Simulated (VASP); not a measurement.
# Li₂Se: self-consistent run, by functional and exact exchange

Li₂Se, Fm-3m (no. 225), 3 atoms in the cell.

| Functional | Exact exchange | Pressure (GPa) | Gap on the mesh (eV) | Time (s) |
|---|---|---|---|---|
| O3LYP | 0.1161 | 0.20 | 4.183 | 115 |
| B3LYP | 0.2 | -0.20 | 4.468 | 77 |
| B3P86 | 0.2 | -0.64 | 4.321 | 56 |
| CAP0 | 0.25 | -0.44 | 4.562 | 62 |
| HSE06 | 0.25 | -0.79 | 3.788 | 84 |
| HSE12s | 0.425 | -0.97 | 3.816 | 96 |
| mPW1K | 0.428 | -1.42 | 5.709 | 84 |
| BHandHLYP | 0.5 | -1.08 | 6.409 | 82 |

Limits: the cutoff lies under the usual one of these potentials, so the numbers hold a basis-set error; the k mesh is coarse, so the gap and the pressure can be far off.

## Input of the first row

INCAR.step1:
```
PREC = Accurate
ENCUT = 450
EDIFF = 1E-5
ISMEAR = 0
SIGMA = 0.02
LREAL = F
LASPH = T
ALGO = Normal
NELM = 100
ISIF = 2
LWAVE = T
LCHARG = F
GGA = PE
```

INCAR.step2:
```
PREC = Accurate
ENCUT = 450
EDIFF = 1E-6
ISMEAR = 0
SIGMA = 0.02
LREAL = F
LASPH = T
ALGO = Normal
NELM = 100
ISIF = 2
LWAVE = F
LCHARG = F
ISTART = 1
LHFCALC = T
AEXX = 0.1161
PRECFOCK = Fast
GGA = LIBXC
LIBXC1 = HYB_GGA_XC_O3LYP
```

KPOINTS:
```
k-points
0
Gamma
  4 4 4
```

POSCAR:
```
Li2Se
1.0
    0.0000000000      3.0025000000      3.0025000000
    3.0025000000      0.0000000000      3.0025000000
    3.0025000000      3.0025000000      0.0000000000
Se Li
1 2
Direct
    0.0000000000      0.0000000000      0.0000000000
    0.7500000000      0.7500000000      0.7500000000
    0.2500000000      0.2500000000      0.2500000000
```

Commands (each step's output is kept before the next begins):
```
cat potpaw_PBE.64/Se/POTCAR potpaw_PBE.64/Li_sv/POTCAR > POTCAR
cp INCAR.step1 INCAR
mpirun -np 1 vasp_std > vasp.out
cp INCAR.step2 INCAR
mpirun -np 1 vasp_std > vasp.out
```

Changes of the last row against the first:
```
(step 2)
- AEXX = 0.1161
- LIBXC1 = HYB_GGA_XC_O3LYP
+ AEXX = 0.5
+ LIBXC1 = HYB_GGA_XC_BHANDHLYP
```

VASP 6.6.1 took 115 s on 1 core (Intel Xeon Platinum 8375C @ 2.90GHz (Ice Lake)), a shared host.

A closer look at the VASP input:

There is a fault in the input of the VASP runs behind these results. With these potentials the plane-wave cutoff is too low for an accurate stress. An incomplete basis shows most in the stress, where it acts as a false pressure (Pulay stress), and so also in a relaxed cell. The usual choice for stresses is about 1.3 times the largest ENMAX.

The runs in the next table were repeated with the change shown and all else as before.

| run | change | quantity | first run | second run |
| --- | --- | --- | --- | --- |
| Li2Se, B3LYP, 4×4×4 mesh, Li_sv | ENCUT 450 → 650 | pressure (GPa) | -0.20 | 0.25 |
| Li2Se, B3P86, 4×4×4 mesh, Li_sv | ENCUT 450 → 650 | pressure (GPa) | -0.64 | -0.25 |
| Li2Se, HSE06, 4×4×4 mesh, Li_sv | ENCUT 450 → 650 | pressure (GPa) | -0.79 | -0.45 |
| Li2Se, O3LYP, 4×4×4 mesh, Li_sv | ENCUT 450 → 650 | pressure (GPa) | 0.20 | 0.53 |
| Li2Se, BHandHLYP, 4×4×4 mesh, Li_sv | ENCUT 450 → 650 | pressure (GPa) | -1.08 | -0.75 |
| Li2Se, CAP0, 4×4×4 mesh, Li_sv | ENCUT 450 → 650 | pressure (GPa) | -0.44 | -0.13 |
| Li2Se, HSE12s, 4×4×4 mesh, Li_sv | ENCUT 450 → 650 | pressure (GPa) | -0.97 | -0.70 |
| Li2Se, mPW1K, 4×4×4 mesh, Li_sv | ENCUT 450 → 650 | pressure (GPa) | -1.42 | -1.15 |

As far as this setting goes, the second runs' values are the better ones. The other settings and the input cells are as before, and weren't tested. What the text above works out from the first values needs another look.

All runs used VASP 6.6.1, the later ones in a build with local bug fixes that don't change this comparison. The second runs took 62 s to 106 s each on one core of an Intel Xeon, on a shared host.
